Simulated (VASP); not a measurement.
The system is B.

```
CELL_PARAMETERS angstrom
2.47413 0.00000 0.00000
-1.23706 2.14266 0.00000
0.00000 0.00000 9.66516
ATOMIC_POSITIONS crystal
B 0.33333 0.66667 0.78571
B 0.66667 0.33333 0.92857
B 0.33333 0.66667 0.07143
B 0.66667 0.33333 0.21429
B 0.33333 0.66667 0.35714
B 0.00000 0.00000 0.50000
B 0.66667 0.33333 0.64286
```

- Program: VASP 6.6.1
- Task: relaxation of cell and atoms
- Functional: PBE
- Potentials or basis: VASP PAW PBE potentials, release 64 (B)
- Cutoff: 600 eV
- k mesh: 6 × 6 × 2
- Occupations: gaussian, width 0.1 eV
- Spin: no spin polarisation

At the start: pressure -20.3 GPa; volume 7.32 Å³/atom.

Question: Where does the relaxation end?

Answer: Over 10 steps the energy falls by 59.8 meV/atom and the volume is 6.57 Å³/atom (-10.3 %); space group P-3m1 (No. 164, to 0.05 Å).

Step by step:
| step | energy change (eV) | largest force (eV/Å) | pressure (GPa) | volume (Å³) |
| --- | --- | --- | --- | --- |
| 1 | 0.0000 | 0.3294 | -20.28 | 51.24 |
| 2 | -0.3337 | 0.2495 | 8.30 | 44.65 |
| 3 | -0.3907 | 0.2585 | -1.00 | 46.33 |
| 4 | -0.4099 | 0.1585 | 0.13 | 45.91 |
| 5 | -0.4122 | 0.1081 | 0.65 | 45.72 |
| 6 | -0.4158 | 0.0793 | 0.15 | 45.86 |
| 7 | -0.4177 | 0.0608 | -0.53 | 46.04 |
| 8 | -0.4185 | 0.0480 | 0.42 | 45.90 |
| 9 | -0.4185 | 0.0513 | 0.25 | 45.93 |
| 10 | -0.4189 | 0.0162 | 0.08 | 45.96 |

Final structure:
```yaml
crystal:
  lattice:
    - [2.39784, 0.00000, 0.00000]
    - [-1.19892, 2.07659, 0.00000]
    - [0.00000, 0.00000, 9.23072]
  atoms:
    - { symbol: B, position: [0.33333, 0.66667, 0.78065] }
    - { symbol: B, position: [0.66667, 0.33333, 0.92364] }
    - { symbol: B, position: [0.33333, 0.66667, 0.07636] }
    - { symbol: B, position: [0.66667, 0.33333, 0.21935] }
    - { symbol: B, position: [0.33333, 0.66667, 0.35980] }
    - { symbol: B, position: [0.00000, 0.00000, 0.50000] }
    - { symbol: B, position: [0.66667, 0.33333, 0.64020] }
```

Caveat: the k points lie up to 0.50 Å⁻¹ apart in the final cell.

The PBE cell relaxation behind this (7 atoms in its input) took 1.9 min (wall time) on one MPI rank of Intel Xeon 6975P-C. Command: `mpirun -np 1 vasp_std > vasp.out`. The host was shared with other jobs, which can slow a run.

Follow-up:

The output of the VASP run above holds a warning:

```
Your highest band is occupied at some k-points! Unless you are
performing a calculation for an insulator or semiconductor, without
unoccupied bands, you have included TOO FEW BANDS!! Please increase
the parameter NBANDS in file INCAR to ensure that the highest band
is unoccupied at all k-points. It is always recommended to include
a few unoccupied bands to accelerate the convergence of
molecular-dynamics runs (even for insulators or semiconductors),
since the presence of unoccupied bands improves wavefunction
prediction and helps to suppress 'band-crossings'.
```

With 14 bands the highest one wasn't always empty. A run without an empty band can't tell whether further states should be occupied, and if they should, its results are off.

So the calculation was run again with this line in the INCAR, and nothing else changed:

```
NBANDS = 20
```

The warning no longer appears.

|  | first run | second run |
| --- | --- | --- |
| energy per atom, σ → 0 (eV) | -5.3798 | -5.3828 |
| relaxed volume per atom (Å³) | 6.57 | 6.57 |
| relaxed length of the first cell vector (Å) | 2.398 | 2.396 |
| relaxed length of the third cell vector (Å) | 9.231 | 9.254 |

With the change the energy per atom falls by 0.0030 eV. As far as this setting goes, the second run's values are the better ones. But the second run ends far from its input cell, whose plane waves it kept, so it should be relaxed again from there. The other settings and the input cell are as before, and weren't tested.

Both runs used VASP 6.6.1, the later one in a build with local bug fixes that don't change this comparison. The second took 53 s on one core of an Intel Xeon 6975P-C, on a shared host.
